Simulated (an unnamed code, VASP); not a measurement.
**PtSe2: VASP beside the unnamed code**

One calculation is typed for both programs; each brings its own data sets. How far apart do they land? The cell is taken from a series of runs on this material, whose earlier steps may have relaxed, scaled, displaced or heated it; both programs get it as it stands.

Method: plane waves, with VASP 6.6.1 beside it; PBE, in the unnamed code.

**1. Starting point**

The cell holds 3 atoms: 1 Pt and 2 Se. Cell: a = 3.636 Å, b = 3.636 Å, c = 30.460 Å, α = 90.0°, β = 90.0°, γ = 120.0°. Vacuum lies along c.

As a file:

```
Pt Se
1.0
     3.63565    0.00000    0.00000
    -1.81783    3.14857    0.00000
     0.00000    0.00000   30.46000
Pt Se
1 2
Direct
  0.33333 0.66667 0.32830
  0.66667 0.33333 0.37667
  0.66667 0.33333 0.27993
```

**2. VASP: zone-centre phonons, PBE**

Second derivatives magnify differences that forces hide, and they need a tight electronic threshold.

Lines of VASP's logs that name or quote its potential files are left out.

Contents of INCAR:

```
SYSTEM = PtSe2
PREC = Accurate
ENCUT = 500
EDIFF = 1E-08
NELM = 120
ISMEAR = 1
SIGMA = 0.2
LREAL = .FALSE.
ALGO = Normal
GGA = PE
NBANDS = 17
LASPH = .TRUE.
LORBIT = 11
LWAVE = .FALSE.
LCHARG = .FALSE.
ISIF = 2
LDIPOL = .TRUE.
IDIPOL = 3
DIPOL = 0.5 0.5 0.328
LVHAR = .TRUE.
IBRION = 8
GGA_COMPAT = .FALSE.
NELMDL = -8
KPAR = 2
```

Contents of POSCAR:

```
PtSe2
1.0
    3.6356522759      0.0000000000      0.0000000000
   -1.8178261380      3.1485672303      0.0000000000
    0.0000000000      0.0000000000     30.4600000000
Pt Se
1 2
Direct
    0.3333333333      0.6666666667      0.3282994091
    0.6666666667      0.3333333333      0.3766691291
    0.6666666667      0.3333333333      0.2799296890
```

Contents of KPOINTS:

```
Automatic mesh
0
Gamma
15 15 1
0 0 0
```

Potentials, in the order of the species: Pt and Se (PBE family, release 64).

Run with:

```console
> mpirun -np 2 vasp_std
```

Numbers of over 12 decimals in the logs are rounded to 6 here.

The log of the run:

```text
[banner, memory and clock lines left out]
running    2 mpi-ranks, on    1 nodes
 distrk:  each k-point on    1 cores,    2 groups
 distr:  one band on    1 cores,    1 groups

 POSCAR found type information on POSCAR PtSe
 POSCAR found :  2 types and       3 ions
 LDA part: xc-table for (Slater+PW92), standard interpolation
 POSCAR, INCAR and KPOINTS ok, starting setup
 FFT: planning ... GRIDC
 FFT: planning ... GRID_SOFT
 FFT: planning ... GRID
 WAVECAR not read
 entering main loop
       N       E                     dE             d eps       ncg     rms          rms(c)
DAV:   1     0.168456598869E+03    0.16846E+03   -0.65732E+03   918   0.871E+02
DAV:   2     0.523794163187E+01   -0.16322E+03   -0.15571E+03  1560   0.155E+02
DAV:   3    -0.132102598941E+02   -0.18448E+02   -0.18205E+02  1164   0.666E+01
DAV:   4    -0.135019646485E+02   -0.29170E+00   -0.29111E+00  1204   0.100E+01
DAV:   5    -0.135071846678E+02   -0.52200E-02   -0.52193E-02  1317   0.125E+00
DAV:   6    -0.135072941575E+02   -0.10949E-03   -0.10949E-03  1266   0.160E-01
DAV:   7    -0.135072968108E+02   -0.26533E-05   -0.26533E-05  1400   0.211E-02
DAV:   8    -0.135072968672E+02   -0.56408E-07   -0.56087E-07  1245   0.241E-03    0.125E+01
DAV:   9    -0.131618079002E+02    0.34549E+00   -0.46306E+00  1220   0.161E+01    0.830E+00
DAV:  10    -0.130565127786E+02    0.10530E+00   -0.19480E+00  1111   0.129E+01    0.352E+00
DAV:  11    -0.129338469653E+02    0.12267E+00   -0.36296E-01  1107   0.510E+00    0.396E-01
DAV:  12    -0.129337257399E+02    0.12123E-03   -0.26366E-02  1179   0.110E+00    0.205E-01
DAV:  13    -0.129336554280E+02    0.70312E-04   -0.95818E-04  1202   0.216E-01    0.111E-01
DAV:  14    -0.129336289399E+02    0.26488E-04   -0.10043E-04  1199   0.663E-02    0.410E-02
[...]
DAV:  23    -0.129337131912E+02   -0.14668E-05   -0.34944E-08   913   0.530E-04    0.342E-04
DAV:  24    -0.129337136046E+02   -0.41341E-06   -0.97230E-09   946   0.277E-04    0.101E-04
DAV:  25    -0.129337138510E+02   -0.24639E-06   -0.29520E-09   953   0.219E-04    0.647E-05
DAV:  26    -0.129337139845E+02   -0.13352E-06   -0.66907E-10   954   0.146E-04    0.552E-05
DAV:  27    -0.129337140781E+02   -0.93661E-07    0.29146E-10   939   0.599E-05    0.197E-05
DAV:  28    -0.129337141077E+02   -0.29600E-07    0.64374E-10   943   0.655E-05    0.306E-05
DAV:  29    -0.129337141258E+02   -0.18085E-07    0.74519E-10   872   0.430E-05    0.519E-06
DAV:  30    -0.129337141301E+02   -0.43246E-08    0.84309E-10   804   0.132E-05
   1 F= -.12933714E+02 E0= -.12933871E+02  d E =0.470898E-03
 Linear response reoptimize wavefunctions to high precision
DAV:   1    -0.129337141319E+02   -0.17792E-08    0.84388E-10   851   0.826E-06
DAV:   2    -0.129337141319E+02   -0.17280E-10    0.85432E-10   881   0.171E-06
 Linear response DOF=           4
 Linear response progress:
  Degree of freedom:   1/  4
       N       E                     dE             d eps       ncg     rms          rms(c)
RMM:   1    -0.257084878006E+00   -0.25708E+00   -0.27676E-01  6956   0.326E+00
RMM:   2    -0.251911372571E+00    0.51735E-02   -0.71583E-03  5962   0.486E-01    0.182E-01
RMM:   3    -0.251948020594E+00   -0.36648E-04   -0.37256E-04  5835   0.111E-01    0.110E-01
RMM:   4    -0.252571088955E+00   -0.62307E-03   -0.56919E-04  6186   0.126E-01    0.221E-02
RMM:   5    -0.252531476966E+00    0.39612E-04   -0.25839E-05  6167   0.340E-02    0.859E-03
RMM:   6    -0.252527370816E+00    0.41061E-05   -0.43435E-06  6396   0.118E-02    0.165E-03
RMM:   7    -0.252514707631E+00    0.12663E-04   -0.24242E-06  6548   0.540E-03    0.992E-04
RMM:   8    -0.252507048095E+00    0.76595E-05   -0.30028E-06  6441   0.160E-03    0.182E-04
RMM:   9    -0.252505787997E+00    0.12601E-05   -0.18477E-06  6983   0.417E-04    0.937E-05
RMM:  10    -0.252504958176E+00    0.82982E-06   -0.17519E-07  6659   0.194E-04    0.256E-05
RMM:  11    -0.252505244575E+00   -0.28640E-06   -0.98823E-08  7205   0.747E-05    0.163E-05
RMM:  12    -0.252505475802E+00   -0.23123E-06    0.15231E-07  6817   0.458E-05    0.361E-06
RMM:  13    -0.252505543236E+00   -0.67434E-07    0.29136E-08  7057   0.322E-05    0.167E-06
RMM:  14    -0.252505522175E+00    0.21061E-07    0.12934E-08  6490   0.266E-05    0.310E-07
RMM:  15    -0.252505527908E+00   -0.57334E-08    0.10692E-08  5174   0.252E-05    0.177E-07
 first order change of Fermi-energy   0.65038E-05
 force on displaced ion       1 direction 1 :  -3.736  -0.003   0.000
 Linear response progress:
  Degree of freedom:   2/  4
       N       E                     dE             d eps       ncg     rms          rms(c)
RMM:   1    -0.318584469802E+00   -0.31858E+00   -0.36524E-01  2237   0.350E+00
RMM:   2    -0.302602522087E+00    0.15982E-01   -0.15748E-02  1581   0.728E-01    0.649E-01
RMM:   3    -0.319641862722E+00   -0.17039E-01   -0.11320E-01  1745   0.114E+00    0.881E-01
RMM:   4    -0.275928716949E+00    0.43713E-01   -0.28906E-02  1580   0.626E-01    0.121E-01
RMM:   5    -0.276041908598E+00   -0.11319E-03   -0.13731E-03  1598   0.163E-01    0.354E-02
RMM:   6    -0.276205288543E+00   -0.16338E-03   -0.34199E-05  1622   0.289E-02    0.221E-02
RMM:   7    -0.276326019393E+00   -0.12073E-03   -0.11066E-05  1636   0.175E-02    0.476E-03
RMM:   8    -0.276339480569E+00   -0.13461E-04   -0.11013E-06  1619   0.409E-03    0.313E-03
RMM:   9    -0.276393932430E+00   -0.54452E-04   -0.71068E-06  1602   0.854E-03    0.126E-03
RMM:  10    -0.276405325389E+00   -0.11393E-04   -0.12879E-06  1656   0.238E-03    0.812E-04
RMM:  11    -0.276422420146E+00   -0.17095E-04   -0.42072E-06  1624   0.254E-03    0.463E-04
RMM:  12    -0.276428530341E+00   -0.61102E-05   -0.32210E-06  1701   0.980E-04    0.305E-04
RMM:  13    -0.276436220116E+00   -0.76898E-05   -0.13768E-06  1684   0.147E-03    0.143E-04
RMM:  14    -0.276435820286E+00    0.39983E-06   -0.14610E-05  1736   0.460E-04    0.109E-04
RMM:  15    -0.276433829025E+00    0.19913E-05    0.81984E-07  1774   0.570E-04    0.659E-05
RMM:  16    -0.276432784363E+00    0.10447E-05    0.67042E-08  1717   0.243E-04    0.557E-05
RMM:  17    -0.276431114305E+00    0.16701E-05   -0.27752E-06  1763   0.217E-04    0.248E-05
RMM:  18    -0.276430526626E+00    0.58768E-06   -0.33181E-07  1685   0.755E-05    0.747E-06
RMM:  19    -0.276430123140E+00    0.40349E-06   -0.54981E-08  1710   0.682E-05    0.465E-06
RMM:  20    -0.276430079889E+00    0.43252E-07    0.18200E-08  1668   0.384E-05    0.126E-06
RMM:  21    -0.276430077838E+00    0.20509E-08   -0.65449E-08  1509   0.274E-05    0.977E-07
 first order change of Fermi-energy   0.30680E+00
 force on displaced ion       1 direction 3 :   0.000   0.000  -4.225
 Linear response progress:
  Degree of freedom:   3/  4
       N       E                     dE             d eps       ncg     rms          rms(c)
RMM:   1    -0.742490623834E-01   -0.74249E-01    0.51927E-02  9291   0.149E+00
RMM:   2    -0.734662833509E-01    0.78278E-03   -0.21832E-03  5939   0.237E-01    0.937E-02
RMM:   3    -0.734158891254E-01    0.50394E-04   -0.11123E-04  6258   0.534E-02    0.538E-02
RMM:   4    -0.734269124046E-01   -0.11023E-04   -0.32000E-05  6608   0.344E-02    0.790E-03
RMM:   5    -0.734373800362E-01   -0.10468E-04   -0.14002E-07  6875   0.740E-03    0.205E-03
RMM:   6    -0.734374136545E-01   -0.33618E-07    0.51967E-07  6954   0.242E-03    0.133E-03
RMM:   7    -0.734372125613E-01    0.20109E-06   -0.48062E-08  6849   0.116E-03    0.425E-04
RMM:   8    -0.734367644314E-01    0.44813E-06    0.39398E-07  6903   0.509E-04    0.848E-05
RMM:   9    -0.734368430228E-01   -0.78591E-07    0.49712E-08  7094   0.132E-04    0.390E-05
RMM:  10    -0.734369104562E-01   -0.67433E-07    0.19540E-08  6928   0.688E-05    0.189E-05
RMM:  11    -0.734369499308E-01   -0.39475E-07   -0.44947E-09  6904   0.481E-05    0.483E-06
RMM:  12    -0.734369562420E-01   -0.63111E-08   -0.40328E-09  7060   0.305E-05    0.204E-06
 first order change of Fermi-energy   0.36367E-04
 force on displaced ion       2 direction 1 :  -2.496  -0.002   0.001
 Linear response progress:
  Degree of freedom:   4/  4
       N       E                     dE             d eps       ncg     rms          rms(c)
RMM:   1    -0.117516363895E+00   -0.11752E+00    0.10232E-01  2492   0.161E+00
RMM:   2    -0.113904904365E+00    0.36115E-02   -0.48703E-03  1596   0.437E-01    0.326E-01
RMM:   3    -0.117640412971E+00   -0.37355E-02   -0.24868E-02  1713   0.541E-01    0.440E-01
RMM:   4    -0.108063654178E+00    0.95768E-02   -0.59547E-03  1645   0.292E-01    0.109E-01
RMM:   5    -0.107996032151E+00    0.67622E-04   -0.36101E-04  1621   0.847E-02    0.228E-02
RMM:   6    -0.108116093330E+00   -0.12006E-03   -0.10380E-05  1633   0.166E-02    0.103E-02
RMM:   7    -0.108197406336E+00   -0.81313E-04   -0.41440E-06  1640   0.121E-02    0.621E-03
RMM:   8    -0.108247029736E+00   -0.49623E-04   -0.16879E-06  1648   0.560E-03    0.210E-03
RMM:   9    -0.108283717204E+00   -0.36687E-04   -0.76477E-07  1623   0.279E-03    0.127E-03
RMM:  10    -0.108336093924E+00   -0.52377E-04   -0.22678E-06  1618   0.372E-03    0.627E-04
RMM:  11    -0.108360552140E+00   -0.24458E-04   -0.25717E-06  1602   0.184E-03    0.272E-04
RMM:  12    -0.108366694167E+00   -0.61420E-05   -0.11421E-05  1698   0.782E-04    0.177E-04
RMM:  13    -0.108369993883E+00   -0.32997E-05   -0.12594E-06  1710   0.929E-04    0.892E-05
RMM:  14    -0.108370118681E+00   -0.12480E-06    0.42852E-06  1742   0.436E-04    0.617E-05
RMM:  15    -0.108369853237E+00    0.26544E-06   -0.47571E-07  1733   0.225E-04    0.365E-05
RMM:  16    -0.108368422319E+00    0.14309E-05    0.24450E-07  1760   0.227E-04    0.196E-05
RMM:  17    -0.108367583191E+00    0.83913E-06    0.36384E-07  1732   0.119E-04    0.122E-05
RMM:  18    -0.108367089046E+00    0.49414E-06   -0.36450E-07  1720   0.735E-05    0.470E-06
RMM:  19    -0.108366911919E+00    0.17713E-06    0.50606E-08  1665   0.503E-05    0.237E-06
RMM:  20    -0.108366902838E+00    0.90804E-08    0.27111E-08  1583   0.405E-05    0.121E-06
 first order change of Fermi-energy  -0.65857E+00
 force on displaced ion       2 direction 3 :  -0.000  -0.000  -7.316
 Linear response finished
```

OUTCAR, selected parts (step 2):

```text
ion  position               nearest neighbor table
   1  0.333  0.667  0.328-   2 2.56   2 2.56   2 2.56   3 2.56   3 2.56   3 2.56
   2  0.667  0.333  0.377-   1 2.56   1 2.56   1 2.56
   3  0.667  0.333  0.280-   1 2.56   1 2.56   1 2.56

  LATTYP: Found a hexagonal cell.
 ALAT       =     3.6356522759
 C/A-ratio  =     8.3781389661

 Subroutine GETGRP returns: Found 12 space group operations
 (whereof  6 operations were pure point group operations)

The static configuration has the point symmetry C_3v.
 The point group associated with its full space group is D_3h.

 Found     27 irreducible k-points:

   k-points           NKPTS =     27   k-points in BZ     NKDIM =     27   number of bands    NBANDS=     17

   dimension x,y,z NGX =    28 NGY =   28 NGZ =  224
   dimension x,y,z NGXF=    56 NGYF=   56 NGZF=  448

   ENCUT  =  500.0 eV  36.75 Ry    6.06 a.u.   6.63  6.63 55.54*2*pi/ulx,y,z

   NELECT =      22.0000    total number of electrons

 k-points in reciprocal lattice and weights: Automatic mesh
   0.00000000  0.00000000  0.00000000       0.004
   0.06666667  0.00000000  0.00000000       0.027
   0.13333333  0.00000000  0.00000000       0.027
   0.20000000  0.00000000  0.00000000       0.027
   0.26666667  0.00000000  0.00000000       0.027
   0.33333333  0.00000000  0.00000000       0.027
   0.40000000  0.00000000  0.00000000       0.027
   0.46666667  0.00000000  0.00000000       0.027
   0.06666667  0.06666667  0.00000000       0.027
[...]
0.33333333  0.26666667  0.00000000       0.053
   0.33333333  0.33333333  0.00000000       0.009

 dipolmoment           0.000000      0.000000      0.000000 electrons x Angstroem

 average (electrostatic) potential at core
       1 -77.3477       2 -62.1024       3 -62.1024

  Total       -0.0105544     -0.0105544     -0.0111424      0.0000000      0.0000000      0.0000000
  in kB       -0.0484976     -0.0484976     -0.0511993      0.0000000      0.0000000      0.0000000
  external PRESSURE =      -0.0493982 kB  Pullay stress =       0.0000000 kB

  energy-cutoff  :      500.00
  volume of cell :      348.68
      direct lattice vectors                 reciprocal lattice vectors
     3.635652276  0.000000000  0.000000000     0.275053807  0.158802390  0.000000000
    -1.817826138  3.148567230  0.000000000     0.000000000  0.317604779  0.000000000
     0.000000000  0.000000000 30.460000000     0.000000000  0.000000000  0.032829941

 POSITION                                       TOTAL-FORCE (eV/Angst)
 -----------------------------------------------------------------------------------
     -0.00000      2.09904     10.00000        -0.000000      0.000000      0.000000
      1.81783      1.04952     11.47334         0.000000      0.000000      0.000733
      1.81783      1.04952      8.52666         0.000000     -0.000000     -0.000733
 -----------------------------------------------------------------------------------
    total drift:                               -0.000000      0.000000      0.000004

 Eigenvectors and eigenvalues of the dynamical matrix
 ----------------------------------------------------

   1 f  =    5.788791 THz    36.372045 2PiTHz  193.093277 cm-1    23.940504 meV
             X         Y         Z           dx          dy          dz
     -0.000000  2.099045 10.000000     0.000000    0.000000   -0.000000
      1.817826  1.049522 11.473342     0.000000    0.000000   -0.707107
      1.817826  1.049522  8.526658    -0.000000   -0.000000    0.707107

   2 f  =    4.170224 THz    26.202293 2PiTHz  139.103714 cm-1    17.246655 meV
             X         Y         Z           dx          dy          dz
     -0.000000  2.099045 10.000000     0.000000    0.000000    0.562958
      1.817826  1.049522 11.473342     0.000000    0.000000   -0.584414
      1.817826  1.049522  8.526658    -0.000000   -0.000000   -0.584414

   3 f  =    3.234439 THz    20.322578 2PiTHz  107.889266 cm-1    13.376558 meV
             X         Y         Z           dx          dy          dz
     -0.000000  2.099045 10.000000     0.275894   -0.609282    0.000000
      1.817826  1.049522 11.473342    -0.216838    0.478863    0.000000
      1.817826  1.049522  8.526658    -0.216838    0.478863   -0.000000

   4 f  =    3.234439 THz    20.322578 2PiTHz  107.889266 cm-1    13.376558 meV
             X         Y         Z           dx          dy          dz
     -0.000000  2.099045 10.000000     0.609282    0.275894   -0.000000
      1.817826  1.049522 11.473342    -0.478863   -0.216838    0.000000
      1.817826  1.049522  8.526658    -0.478863   -0.216838    0.000000

   5 f  =    3.109549 THz    19.537874 2PiTHz  103.723400 cm-1    12.860057 meV
             X         Y         Z           dx          dy          dz
     -0.000000  2.099045 10.000000    -0.000000   -0.000000    0.000000
      1.817826  1.049522 11.473342     0.291679   -0.644145    0.000000
      1.817826  1.049522  8.526658    -0.291679    0.644145   -0.000000

   6 f  =    3.109549 THz    19.537874 2PiTHz  103.723400 cm-1    12.860057 meV
             X         Y         Z           dx          dy          dz
     -0.000000  2.099045 10.000000     0.000000    0.000000   -0.000000
      1.817826  1.049522 11.473342     0.644145    0.291679    0.000000
      1.817826  1.049522  8.526658    -0.644145   -0.291679    0.000000

   7 f/i=    0.000074 THz     0.000467 2PiTHz    0.002480 cm-1     0.000308 meV
             X         Y         Z           dx          dy          dz
     -0.000000  2.099045 10.000000    -0.730019    0.140463    0.000000
      1.817826  1.049522 11.473342    -0.464420    0.089359    0.000000
      1.817826  1.049522  8.526658    -0.464420    0.089359    0.000000

   8 f/i=    0.000074 THz     0.000467 2PiTHz    0.002480 cm-1     0.000308 meV
             X         Y         Z           dx          dy          dz
     -0.000000  2.099045 10.000000    -0.140463   -0.730019   -0.000000
      1.817826  1.049522 11.473342    -0.089359   -0.464420   -0.000000
      1.817826  1.049522  8.526658    -0.089359   -0.464420   -0.000000

   9 f/i=    0.565175 THz     3.551099 2PiTHz   18.852208 cm-1     2.337375 meV
             X         Y         Z           dx          dy          dz
     -0.000000  2.099045 10.000000     0.000000   -0.000000    0.826486
      1.817826  1.049522 11.473342     0.000000   -0.000000    0.398071
      1.817826  1.049522  8.526658     0.000000   -0.000000    0.398071

 ELASTIC MODULI CONTR FROM IONIC RELAXATION (kBar)
 Direction    XX          YY          ZZ          XY          YZ          ZX
 --------------------------------------------------------------------------------
 XX        -174.0126    -87.5596   -174.1109      0.0000     -0.0000     -0.0000
 YY         -87.5596   -174.0126   -174.1109      0.0000      0.0000      0.0000
 ZZ        -174.1109   -174.1109   -231.7877      0.0000      0.0000      0.0000
 XY           0.0000      0.0000      0.0000    -43.2265      0.0000     -0.0000
 YZ          -0.0000      0.0000      0.0000      0.0000    -58.6898      0.0000
 ZX          -0.0000      0.0000      0.0000     -0.0000      0.0000    -59.6459
 --------------------------------------------------------------------------------

 vacuum level on the upper side and lower side of the slab         1.936         1.936
```

Energies printed during the response cycles are not total energies of the cell.

**Going back: the dipole correction in a response run**

The input of VASP's phonon run in step 2 combines linear response (IBRION = 8) with the dipole correction (LDIPOL). VASP doesn't warn of that, but in this version the combination can spoil the modes that move atoms along the normal. The modes show it: a free slab can be moved in any direction at no cost, so three of them must be zero, yet only two lie within 10 cm⁻¹ of zero.

The rerun leaves the dipole correction out. Changes to INCAR:

```diff
-LDIPOL = .TRUE.
-IDIPOL = 3
-DIPOL = 0.5 0.5 0.328
-LVHAR = .TRUE.
-KPAR = 2
+KPAR = 8
```

KPAR shares the k points among the ranks. The runs of the test:

| run | LDIPOL |
| --- | --- |
| first run | on |
| rerun | off |
| finite displacements | on |

The modes in cm⁻¹, with imaginary ones negative and each column sorted, so that a row need not be the same vibration throughout:

| no. | first run | rerun | finite displacements |
| --- | --- | --- | --- |
| 1 | -18.9 | 0.0 | -0.1 |
| 2 | 0.0 | 0.0 | -0.1 |
| 3 | 0.0 | 0.0 | 0.0 |
| 4 | 103.7 | 103.7 | 103.2 |
| 5 | 103.7 | 103.7 | 103.2 |
| 6 | 107.9 | 107.9 | 108.2 |
| 7 | 107.9 | 107.9 | 108.2 |
| 8 | 139.1 | 133.9 | 130.6 |
| 9 | 193.1 | 192.7 | 192.7 |

Finite displacements (IBRION = 6) are an independent check, and do work with the dipole correction. Row by row, the rerun and that check differ by at most 3.3 cm⁻¹. The first run was on 2 MPI ranks of AMD EPYC 7R43 (Zen 3), shared host. The new runs used another build of VASP 6.6.1, on 8 MPI ranks of AMD EPYC (Zen 4) in a virtual machine, shared host.

Row by row, the first run and the rerun differ most at no. 1 (-18.9 against 0.0 cm⁻¹) and no. 8 (139.1 against 133.9 cm⁻¹). These values supersede the first ones. Other numbers and conclusions above still rest on the first settings, and may be off too.

[end of part 1 of 2]

[Lines on the potential files, build, host, timing and source positions are cut from VASP's logs without a mark.]

[Logs are printed without paths, hosts, clocks, repeated set-up lines and the standing remarks that a program may print on its own settings, such as how far it seeks lower states.]

[Hosts, paths, dates, database ids (printed as entryN), source tags and the programs' standing remarks are cut or masked in the printed files.]

[VASP runs that did not converge can be left out without a line of their own.]
